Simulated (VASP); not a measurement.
# MgSc2C2 (Immm) in VASP: a series of runs, part 2 of 2

VASP 6.6.1. Earlier steps stand in the parts before.

## Step 3: Single point, PBE

Contents of INCAR:

```
SYSTEM = MgSc2C2
ALGO = Normal
EDIFF = 1E-6
ENCUT = 750
GGA = PE
GGA_COMPAT = .False.
ISIF = 2
ISMEAR = 0
LASPH = .True.
LCHARG = .True.
LELF = .True.
LREAL = .False.
LVHAR = .True.
LWAVE = .False.
NBANDS = 28
NELM = 120
PREC = Accurate
SIGMA = 0.1
```

Contents of KPOINTS:

```
k-points
0
Gamma
  6 6 6
  0 0 0
```

Contents of POSCAR:

```
MgSc2C2
1.0
   -1.6627538063      2.4439123366      4.1219149043
    1.6627538063     -2.4439123366      4.1219149043
    1.6627538063      2.4439123366     -4.1219149043
Mg Sc C
1 2 2
Direct
    0.0000000000      0.0000000000      0.0000000000
    0.3094068109      0.8094068109      0.5000000000
    0.6905931891      0.1905931891      0.5000000000
    0.6511886852      0.5000000000      0.1511886852
    0.3488113148      0.5000000000      0.8488113148
```

Potentials or basis: VASP PAW PBE potentials, release 64 (Mg_sv, Sc_sv, C).

The run is started by

```console
$ cat potpaw_PBE.64/Mg_sv/POTCAR potpaw_PBE.64/Sc_sv/POTCAR potpaw_PBE.64/C/POTCAR > POTCAR
$ mpirun -np 1 vasp_std > vasp.out
```

OUTCAR:

```text
SYSTEM = MgSc2C2
   EDIFF = 1E-6
   ENCUT = 750
   GGA = PE
   ISIF = 2
   ISMEAR = 0
   LASPH = .True.
   LREAL = .False.
   NELM = 120
   PREC = Accurate

 ion  position               nearest neighbor table
   1  0.000  0.000  0.000-
   2  0.309  0.809  0.500-   5 2.40   5 2.40   4 2.40   4 2.40   3 3.11   3 3.11   3 3.11   3 3.11
                             3 3.14
   3  0.691  0.191  0.500-   4 2.40   4 2.40   5 2.40   5 2.40   2 3.11   2 3.11   2 3.11   2 3.11
                             2 3.14
   4  0.651  0.500  0.151-   5 1.48   3 2.40   3 2.40   2 2.40   2 2.40
   5  0.349  0.500  0.849-   4 1.48   2 2.40   2 2.40   3 2.40   3 2.40

  LATTYP: Found a body centered orthorhombic cell.
 ALAT       =     3.3255076126
 B/A-ratio  =     1.4697980707
 C/A-ratio  =     2.4789688580

  Lattice vectors:

 A1 = (  -1.6627538063,   2.4439123366,   4.1219149043)
 A2 = (   1.6627538063,  -2.4439123366,   4.1219149043)
 A3 = (   1.6627538063,   2.4439123366,  -4.1219149043)

Analysis of symmetry for initial positions (statically):
=====================================================================
 Subroutine PRICEL returns:
 Original cell was already a primitive cell.

 Routine SETGRP: Setting up the symmetry group for a
 body centered orthorhombic supercell.

 Subroutine GETGRP returns: Found  8 space group operations
 (whereof  8 operations were pure point group operations)
 out of a pool of  8 trial point group operations.

The static configuration has the point symmetry D_2h.

Analysis of symmetry for dynamics (positions and initial velocities):
=====================================================================
 Subroutine PRICEL returns:
 Original cell was already a primitive cell.

 Routine SETGRP: Setting up the symmetry group for a
 body centered orthorhombic supercell.

 Subroutine GETGRP returns: Found  8 space group operations
 (whereof  8 operations were pure point group operations)
 out of a pool of  8 trial point group operations.

[... 128 lines left out ...]
  Fermi-wavevector in a.u.,A,eV,Ry     =   1.378491  2.604970 25.854304  1.900238
  Thomas-Fermi vector in A             =   2.503548
   LORBIT       =      0    0 simple, 1 ext, 2 COOP (PROOUT), +10 PAW based schemes
   GGA     = PE    functional components
   LHFCALC =     F    Hartree Fock is set to
   AEXX    =    0.0000 exact exchange contribution
   IVDW    =     0    specifies the selected vdW correction
   LEPSILON=     F    determine dielectric tensor
   LRPA    =     F    only Hartree local field effects (RPA)
 non-spin polarized calculation
 Gauss-broadening in eV      SIGMA  =   0.10
  energy-cutoff  :      750.00
  volume of cell :       67.00
 maximum number of plane-waves:      3151
 NGX is ok and might be reduce to    48
   NGX = 23   NGY = 23   NGZ = 23

 number of electron      39.9999996 magnetization

 Free energy of the ion-electron system (eV)
  ---------------------------------------------------
  ext. energy  EPLUGINS =         0.00000000
  ---------------------------------------------------
  free energy    TOTEN  =       -32.73244954 eV

  energy without entropy =      -32.71787926  energy(sigma->0) =      -32.72516440

 E-fermi :   5.3981     XC(G=0): -11.0795

 val. band max:        5.3979769345   @ k =  -0.3333   0.3333  -0.0000
 cond. band min:       5.4141526760   @ k =   0.5000   0.5000   0.1667
 fundamental gap:      0.0161757415
 Fermi energy:         5.3981229822

 k-point     1 :       0.0000    0.0000    0.0000
  band No.  band energies     occupation
      1     -69.4987      2.00000
      2     -43.5587      2.00000
      3     -43.4671      2.00000
      4     -36.2807      2.00000
      5     -36.2622      2.00000
      6     -36.2422      2.00000
[... 733 lines left out ...]
     27       9.5228      0.00000
     28      10.6251      0.00000

 [... further k-points ...]

------------------------ aborting loop because EDIFF is reached ----------------------------------------

  FORCE on cell =-STRESS in cart. coord.  units (eV):
  Direction    XX          YY          ZZ          XY          YZ          ZX
  --------------------------------------------------------------------------------------
  -------------------------------------------------------------------------------------
  Total       -0.0177530      0.0580869      0.1526505     -0.0000000      0.0000000      0.0000000
  in kB       -0.4245311      1.3890446      3.6503647     -0.0000000      0.0000000      0.0000000
  external PRESSURE =       1.5382927 kB  Pullay stress =       0.0000000 kB

 VOLUME and BASIS-vectors are now :
 -----------------------------------------------------------------------------
  energy-cutoff  :      750.00
  volume of cell :       67.00
      direct lattice vectors                 reciprocal lattice vectors
    -1.662753806  2.443912337  4.121914904     0.000000000  0.204589990  0.121302844
     1.662753806 -2.443912337  4.121914904     0.300705972  0.000000000  0.121302844
     1.662753806  2.443912337 -4.121914904     0.300705972  0.204589990  0.000000000

 POSITION                                       TOTAL-FORCE (eV/Angst)
 -----------------------------------------------------------------------------------
      0.00000      0.00000      0.00000         0.000000      0.000000     -0.000000
      1.66275     -0.00000      2.55070         0.000000      0.000000     -0.064851
      0.00000      2.44391      1.57122        -0.000000     -0.000000      0.064851
     -0.00000      0.73898      4.12191         0.000000      0.068945     -0.000000
      1.66275      1.70493      0.00000         0.000000     -0.068945     -0.000000
 -----------------------------------------------------------------------------------
    total drift:                                0.000000      0.000000     -0.000000

  FREE ENERGIE OF THE ION-ELECTRON SYSTEM (eV)
  ---------------------------------------------------
  free  energy   TOTEN  =       -32.7324495431 eV

  energy  without entropy=      -32.7178792560  energy(sigma->0) =      -32.72516440
```

stdout:

```text
POSCAR found type information on POSCAR MgScC
 POSCAR found :  3 types and       5 ions
 scaLAPACK will be used
 LDA part: xc-table for (Slater+PW92), standard interpolation
 POSCAR, INCAR and KPOINTS ok, starting setup
 FFT: planning ... GRIDC
 FFT: planning ... GRID_SOFT
 FFT: planning ... GRID
 WAVECAR not read
 entering main loop
```

It took 5.5 min on 1 thread of AMD EPYC 7R43 (Zen 3), shared host; peak memory 0.37 GiB.

What came out:

- Free energy: -32.7324 eV
- Pressure: 0.2 GPa
- Largest force: 0.069 eV/Å
- Band gap on the k mesh: zero (bands 20 and 21 overlap by 1.80 eV)

Forces on the atoms (eV/Å):
```
Mg   0.000  0.000  0.000
Sc   0.000  0.000 -0.065
Sc   0.000  0.000  0.065
C    0.000  0.069  0.000
C    0.000 -0.069  0.000
```

Levels at points of the mesh, in eV from the Fermi level:
```
           k point  band 16  band 17  band 18  band 19  band 20  band 21  band 22  band 23  band 24  band 25
(0.00, 0.00, 0.00)    -4.39    -3.63    -0.87    -0.82    -0.08     0.17     2.11     2.57     3.06     3.29
(0.50, 0.00, 0.00)    -3.64    -3.44    -1.88    -0.07     0.36     0.96     1.07     1.98     2.44     2.75
(0.00, 0.50, 0.00)    -4.52    -3.99    -1.92    -1.15    -1.15    -0.97     1.82     2.85     3.22     3.75
(0.50, 0.50, 0.00)    -3.85    -3.24    -2.73    -1.86     0.15     0.55     0.78     2.00     2.68     3.17
(0.50, 0.50, 0.50)    -5.81    -3.35    -0.52    -0.47     0.41     1.30     1.33     1.54     1.78     2.73
```

The «fundamental gap» in VASP's log is the distance between the sampled levels on either side of the Fermi energy, which even a metal has on a finite mesh.
